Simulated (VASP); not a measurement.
# KMgF3 (Pm-3m) in VASP: further runs

The runs below take KMgF3 through relaxation of cell and atoms, with RPBE.

Everything below comes from runs of VASP 6.6.1. Logs are shortened: lines on timing, memory, paths and dates and some standing lists are left out, and cuts for length are marked.

## (1) The cell of the first run

It takes space group Pm-3m (No. 221, cubic). The conventional cell has a = 3.986 Å, b = 3.986 Å, c = 3.986 Å, α = 90.00°, β = 90.00°, γ = 90.00°. Within 3.7 Å of K (site symmetry m-3m) lie 12 F at 2.82 Å and 8 Mg at 3.45 Å. Mg (site symmetry m-3m) has 6 F at 1.99 Å within 2.6 Å. F (site symmetry 4/mmm) has 2 Mg at 1.99 Å within 2.6 Å.

## (2) Relaxation of cell and atoms, RPBE

INCAR reads:

```
ALGO = Normal ; EDIFF = 1E-7
EDIFFG = -0.02 ; ENCUT = 600
GGA = RP ; GGA_COMPAT = False
IBRION = 2 ; ISIF = 3
ISMEAR = 0 ; LASPH = True
LCHARG = False ; LREAL = False
LWAVE = False ; NELM = 120
NELMIN = 4 ; NSW = 100
PREC = Accurate ; SIGMA = 0.01
```

KPOINTS reads:

```
k-points
0
Gamma
  6 6 6
```

POSCAR reads:

```
KMgF3
1.0
    3.9859000000      0.0000000000      0.0000000000
    0.0000000000      3.9859000000      0.0000000000
    0.0000000000      0.0000000000      3.9859000000
K Mg F
1 1 3
Direct
    0.5000000000      0.5000000000      0.5000000000
    0.0000000000      0.0000000000      0.0000000000
    0.5000000000      0.0000000000      0.0000000000
    0.0000000000      0.5000000000      0.0000000000
    0.0000000000      0.0000000000      0.5000000000
```

Potentials or basis: VASP PAW PBE potentials, release 64 (K_sv, Mg_sv, F).

The run is started by

```sh
$ cat potpaw_PBE.64/K_sv/POTCAR potpaw_PBE.64/Mg_sv/POTCAR potpaw_PBE.64/F/POTCAR > POTCAR
$ mpirun -np 1 vasp_std > vasp.out
```

OUTCAR:

```text
EDIFF = 1E-7
   EDIFFG = -0.02
   ENCUT = 600
   GGA = RP
   IBRION = 2
   ISIF = 3
   ISMEAR = 0
   LASPH = True
   LREAL = False
   NELM = 120
   NELMIN = 4
   NSW = 100
   PREC = Accurate

 ion  position               nearest neighbor table
   1  0.500  0.500  0.500-   3 2.82   4 2.82   5 2.82   3 2.82   4 2.82   3 2.82   5 2.82   3 2.82
                             4 2.82   5 2.82   4 2.82   5 2.82
   2  0.000  0.000  0.000-   3 1.99   4 1.99   5 1.99   5 1.99   4 1.99   3 1.99
   3  0.500  0.000  0.000-   2 1.99   2 1.99   1 2.82   1 2.82   1 2.82   1 2.82
   4  0.000  0.500  0.000-   2 1.99   2 1.99   1 2.82   1 2.82   1 2.82   1 2.82
   5  0.000  0.000  0.500-   2 1.99   2 1.99   1 2.82   1 2.82   1 2.82   1 2.82

  LATTYP: Found a simple cubic cell.
 ALAT       =     3.9859000000

  Lattice vectors:

 A1 = (   3.9859000000,   0.0000000000,   0.0000000000)
 A2 = (   0.0000000000,   3.9859000000,   0.0000000000)
 A3 = (   0.0000000000,   0.0000000000,   3.9859000000)

Analysis of symmetry for initial positions (statically):
=====================================================================
 Subroutine PRICEL returns:
 Original cell was already a primitive cell.

 Routine SETGRP: Setting up the symmetry group for a
 simple cubic supercell.

 Subroutine GETGRP returns: Found 48 space group operations
 (whereof 48 operations were pure point group operations)
 out of a pool of 48 trial point group operations.

The static configuration has the point symmetry O_h .

Analysis of symmetry for dynamics (positions and initial velocities):
=====================================================================
 Subroutine PRICEL returns:
 Original cell was already a primitive cell.

 Routine SETGRP: Setting up the symmetry group for a
 simple cubic supercell.

 Subroutine GETGRP returns: Found 48 space group operations
 (whereof 48 operations were pure point group operations)
 out of a pool of 48 trial point group operations.

The dynamic configuration has the point symmetry O_h .

 Subroutine INISYM returns: Found 48 space group operations
 (whereof 48 operations are pure point group operations),
 and found     1 'primitive' translations

----------------------------------------------------------------------------------------

                                     Primitive cell

  volume of cell :      63.3256

  direct lattice vectors                    reciprocal lattice vectors
     3.985900000  0.000000000  0.000000000     0.250884367  0.000000000  0.000000000
     0.000000000  3.985900000  0.000000000     0.000000000  0.250884367  0.000000000
     0.000000000  0.000000000  3.985900000     0.000000000  0.000000000  0.250884367

  length of vectors
     3.985900000  3.985900000  3.985900000     0.250884367  0.250884367  0.250884367

  position of ions in fractional coordinates (direct lattice)
     0.500000000  0.500000000  0.500000000
     0.000000000  0.000000000  0.000000000
     0.500000000  0.000000000  0.000000000
     0.000000000  0.500000000  0.000000000
     0.000000000  0.000000000  0.500000000

  ion indices of the primitive-cell ions
   primitive index   ion index
                 1           1
                 2           2
                 3           3
                 4           4
                 5           5

----------------------------------------------------------------------------------------

 KPOINTS: k-points

Automatic generation of k-mesh.
 Grid dimensions read from file:
 generate k-points for:    6    6    6

 Generating k-lattice:

  Cartesian coordinates                     Fractional coordinates (reciprocal lattice)
     0.041814061  0.000000000  0.000000000     0.166666667  0.000000000  0.000000000
     0.000000000  0.041814061  0.000000000     0.000000000  0.166666667  0.000000000
     0.000000000  0.000000000  0.041814061     0.000000000  0.000000000  0.166666667

  Length of vectors
     0.041814061  0.041814061  0.041814061

  Shift w.r.t. Gamma in fractional coordinates (k-lattice)
     0.000000000  0.000000000  0.000000000

 Subroutine IBZKPT returns following result:
 ===========================================

 Found     20 irreducible k-points:

 Following reciprocal coordinates:
            Coordinates               Weight
  0.000000  0.000000  0.000000      1.000000
  0.166667  0.000000  0.000000      6.000000
  0.333333  0.000000  0.000000      6.000000
  0.500000  0.000000  0.000000      3.000000
  0.166667  0.166667  0.000000     12.000000
  0.333333  0.166667  0.000000     24.000000
[... 12 lines left out ...]
  0.500000  0.500000  0.333333      6.000000
  0.500000  0.500000  0.500000      1.000000
   k-points           NKPTS =     20   k-points in BZ     NKDIM =     20   number of bands    NBANDS=     24
   number of dos      NEDOS =    301   number of ions     NIONS =      5
   total plane-waves  NPLWV =  32768
   dimension x,y,z NGX =    32 NGY =   32 NGZ =   32
   dimension x,y,z NGXF=    64 NGYF=   64 NGZF=   64
   ions per type =               1   1   3
   NGX,Y,Z   is equivalent  to a cutoff of  13.35, 13.35, 13.35 a.u.
   NGXF,Y,Z  is equivalent  to a cutoff of  26.69, 26.69, 26.69 a.u.
 SYSTEM =  unknown system
   PREC   = accura    normal or accurate (medium, high low for compatibility)
   ISTART =      0    job   : 0-new  1-cont  2-samecut
   ICHARG =      2    charge: 1-file 2-atom 10-const
   ISPIN  =      1    spin polarized calculation?
   LNONCOLLINEAR =      F non collinear calculations
   LSORBIT =      F    spin-orbit coupling
   LASPH  =      T    aspherical Exc in radial PAW
   ENCUT  =  600.0 eV  44.10 Ry    6.64 a.u.   7.96  7.96  7.96*2*pi/ulx,y,z
   NELM   =    120;   NELMIN=  4; NELMDL= -5     # of ELM steps
   EDIFF  = 0.1E-06   stopping-criterion for ELM
   LREAL  =      F    real-space projection
   EDIFFG = -.2E-01   stopping-criterion for IOM
   NSW    =    100    number of steps for IOM
   IBRION =      2    ionic relax: 0-MD 1-quasi-New 2-CG
   NFREE  =      1    steps in history (QN), initial steepest desc. (CG)
   ISIF   =      3    stress and relaxation
   ISYM   =      2    0-nonsym 1-usesym 2-fastsym
   POTIM  = 0.5000    time-step for ionic-motion
   TEBEG  =    0.0;   TEEND  =   0.0 temperature during run
   PSTRESS=    0.0 pullay stress
   NELECT =      40.0000    total number of electrons
   NUPDOWN=      -1.0000    fix difference up-down
   EMIN   =  10.00;   EMAX   =-10.00  energy-range for DOS
   EFERMI =   0.00;   METHOD = LEGACY
   ISMEAR =     0;   SIGMA  =   0.01  broadening in eV -4-tet -1-fermi 0-gaus
   EFERMI_NEDOS =   21; number of points for ismear=-14 and -15
   IALGO  =     38    algorithm
   IMIX   =      4    mixing-type and parameters
     AMIX     =   0.40;   BMIX     =  1.00
     AMIX_MAG =   1.60;   BMIX_MAG =  1.00
  volume/ion in A,a.u.               =      12.67        85.47
  Fermi-wavevector in a.u.,A,eV,Ry     =   1.404651  2.654405 26.844899  1.973044
  Thomas-Fermi vector in A             =   2.527191
   LORBIT       =      0    0 simple, 1 ext, 2 COOP (PROOUT), +10 PAW based schemes
   GGA     = RP    functional components
   LHFCALC =     F    Hartree Fock is set to
   AEXX    =    0.0000 exact exchange contribution
   IVDW    =     0    specifies the selected vdW correction
   LEPSILON=     F    determine dielectric tensor
   LRPA    =     F    only Hartree local field effects (RPA)
 conjugate gradient relaxation of ions
 non-spin polarized calculation
 Gauss-broadening in eV      SIGMA  =   0.01
  energy-cutoff  :      600.00
  volume of cell :       63.33
 maximum number of plane-waves:      2176
 NGX is ok and might be reduce to    32
   NGX = 15   NGY = 15   NGZ = 15

--------------------------------------- Ionic step        1  -------------------------------------------

 number of electron      39.9999969 magnetization

 Free energy of the ion-electron system (eV)
  ---------------------------------------------------
  ext. energy  EPLUGINS =         0.00000000
  ---------------------------------------------------
  free energy    TOTEN  =       -23.05260283 eV

  energy without entropy =      -23.05260283  energy(sigma->0) =      -23.05260283

------------------------ aborting loop because EDIFF is reached ----------------------------------------

  FORCE on cell =-STRESS in cart. coord.  units (eV):
  Direction    XX          YY          ZZ          XY          YZ          ZX
  --------------------------------------------------------------------------------------
  -------------------------------------------------------------------------------------
  Total        3.1293248      3.1293248      3.1293248     -0.0000000      0.0000000     -0.0000000
  in kB       79.1738982     79.1738982     79.1738982     -0.0000000      0.0000000     -0.0000000
  external PRESSURE =      79.1738982 kB  Pullay stress =       0.0000000 kB
[... 63 lines left out ...]
  energy  without entropy=      -23.2119761114  energy(sigma->0) =      -23.21197611

--------------------------------------- Ionic step        3  -------------------------------------------

 number of electron      40.0000062 magnetization

 Free energy of the ion-electron system (eV)
  ---------------------------------------------------
  ext. energy  EPLUGINS =         0.00000000
  ---------------------------------------------------
  free energy    TOTEN  =       -23.21698851 eV

  energy without entropy =      -23.21698851  energy(sigma->0) =      -23.21698851

 E-fermi :  -1.9220     XC(G=0):  -8.8023

 val. band max:       -1.9777249716   @ k =   0.5000   0.5000   0.5000
 cond. band min:       4.8620851134   @ k =   0.0000   0.0000   0.0000
 fundamental gap:      6.8398100850
 Fermi energy:        -1.9220392438

 k-point     1 :       0.0000    0.0000    0.0000
  band No.  band energies     occupation
      1     -73.5330      2.00000
      2     -40.1111      2.00000
      3     -40.1111      2.00000
      4     -40.1111      2.00000
      5     -28.0507      2.00000
      6     -21.9261      2.00000
[... 561 lines left out ...]
  FREE ENERGIE OF THE ION-ELECTRON SYSTEM (eV)
  ---------------------------------------------------
  free  energy   TOTEN  =       -23.2169885066 eV

  energy  without entropy=      -23.2169885066  energy(sigma->0) =      -23.21698851

 reached required accuracy - stopping structural energy minimisation
```

Wall time 66 s (1 thread of AMD EPYC 7R13 (Zen 3), shared host); peak memory 0.17 GiB.

What came out:

- Free energy: -23.2170 eV
- Relaxed volume: 14.14 Å³/atom
- Relaxed cell: a = 4.135 Å, b = 4.135 Å, c = 4.135 Å, α = 90.00°, β = 90.00°, γ = 90.00°
- Space group after relaxing (to 0.1 Å): Pm-3m (No. 221)
- Energy gained by relaxing: 32.9 meV/atom
- Ionic steps: 3
- Pressure after relaxing: -0.1 GPa
- Band gap on the k mesh: 6.84 eV (least direct gap 7.15 eV)

Step by step:
| step | energy change (eV) | largest force (eV/Å) | pressure (GPa) | volume (Å³) |
| --- | --- | --- | --- | --- |
| 1 | 0.0000 | 0.0000 | 7.92 | 63.33 |
| 2 | -0.1594 | 0.0000 | 1.20 | 69.24 |
| 3 | -0.1644 | 0.0000 | -0.10 | 70.72 |

Final structure:
```cif
data_structure
_symmetry_space_group_name_H-M 'P 1'
_symmetry_Int_Tables_number 1
_cell_length_a 4.1354
_cell_length_b 4.1354
_cell_length_c 4.1354
_cell_angle_alpha 90.000
_cell_angle_beta 90.000
_cell_angle_gamma 90.000
_cell_volume 70.72
loop_
_atom_site_label
_atom_site_type_symbol
_atom_site_fract_x
_atom_site_fract_y
_atom_site_fract_z
_atom_site_occupancy
K1 K 0.50000 0.50000 0.50000 1
Mg1 Mg 0.00000 0.00000 0.00000 1
F1 F 0.50000 0.00000 0.00000 1
F2 F 0.00000 0.50000 0.00000 1
F3 F 0.00000 0.00000 0.50000 1
```

Caveat: the cutoff is under 1.25 times the usual one of these potentials, so pressure, stress and relaxed cells hold a basis-set (Pulay) error; the PAW data sets were made with another functional, which shifts forces and pressure a little.

## (3) Relaxation of cell and atoms, RPBE

Edit INCAR of step 2 so:

```diff
@@ -1,3 +1,3 @@
 ALGO = Normal ; EDIFF = 1E-7
-EDIFFG = -0.02 ; ENCUT = 600
+EDIFFG = -0.02 ; ENCUT = 750
 GGA = RP ; GGA_COMPAT = False
```

KPOINTS is that of step 2.

POSCAR is that of step 2.

Potentials or basis: VASP PAW PBE potentials, release 64 (K_sv, Mg_sv, F).

The run is started by

```sh
$ cat potpaw_PBE.64/K_sv/POTCAR potpaw_PBE.64/Mg_sv/POTCAR potpaw_PBE.64/F/POTCAR > POTCAR
$ mpirun -np 1 vasp_std > vasp.out
```

It took 1.7 min on 1 thread of Intel Xeon Platinum 8488C (Sapphire Rapids), shared host; peak memory 0.24 GiB.

It converged, with:

```
Free energy                           : -23.2097 eV
Relaxed volume                        : 14.08 Å³/atom
Relaxed cell                          : a = 4.129 Å, b = 4.129 Å, c = 4.129 Å, α = 90.00°, β = 90.00°, γ = 90.00°
Space group after relaxing (to 0.1 Å) : Pm-3m (No. 221)
Energy gained by relaxing             : 31.2 meV/atom
Ionic steps                           : 3
Pressure after relaxing               : -0.1 GPa
Band gap on the k mesh                : 6.87 eV (least direct gap 7.18 eV)
```

Step by step:
```tsv
step	energy change (eV)	largest force (eV/Å)	pressure (GPa)	volume (Å³)
1	0.0000	0.0000	7.86	63.33
2	-0.1523	0.0000	1.00	69.19
3	-0.1558	0.0000	-0.07	70.41
```

Final structure:
```yaml
crystal:
  lattice:
    - [4.12928, 0.00000, 0.00000]
    - [0.00000, 4.12928, 0.00000]
    - [0.00000, 0.00000, 4.12928]
  atoms:
    - { symbol: K, position: [0.50000, 0.50000, 0.50000] }
    - { symbol: Mg, position: [0.00000, 0.00000, 0.00000] }
    - { symbol: F, position: [0.50000, 0.00000, 0.00000] }
    - { symbol: F, position: [0.00000, 0.50000, 0.00000] }
    - { symbol: F, position: [0.00000, 0.00000, 0.50000] }
```

Levels at points of the mesh, in eV from the valence-band top:
| k point | band 18 | band 19 | band 20 | band 21 | band 22 | band 23 |
| --- | --- | --- | --- | --- | --- | --- |
| (0.00, 0.00, 0.00) | -0.31 | -0.31 | -0.31 | 6.87 | 10.14 | 10.14 |
| (0.50, 0.00, 0.00) | -0.70 | -0.46 | -0.46 | 9.70 | 9.74 | 11.02 |
| (0.50, 0.50, 0.00) | -0.78 | -0.78 | -0.02 | 10.46 | 11.37 | 11.97 |
| (0.50, 0.50, 0.50) | 0.00 | 0.00 | 0.00 | 10.23 | 10.23 | 10.23 |

Caveat: the PAW data sets were made with another functional, which shifts forces and pressure a little. RPBE and its kin give volumes clearly too large for solids.

Follow-up:

There is a fault in the input of one of the VASP runs behind these results (KMgF3, RPBE, 6×6×6 mesh, K_sv Mg_sv). ENCUT = 600 eV leaves little margin over the default cutoff (ENMAX) of the Mg_sv potential. An incomplete basis shows most in the stress, where it acts as a false pressure (Pulay stress), and so also in a relaxed cell. The usual choice for stresses is about 1.3 times the largest ENMAX.

So the calculation was run again with this line in the INCAR, and nothing else changed:

```
ENCUT = 650
```

|  | first run | second run |
| --- | --- | --- |
| relaxed volume per atom (Å³) | 14.14 | 14.13 |
| relaxed length of the first cell vector (Å) | 4.135 | 4.134 |
| gap on the k mesh (eV) | 6.84 | 6.85 |

Here the values hardly move, which could only be known by checking.

Both runs used VASP 6.6.1, the later one in a build with local bug fixes that don't change this comparison. The second took 92 s on one core of an Intel Xeon Platinum 8375C, on a shared host.
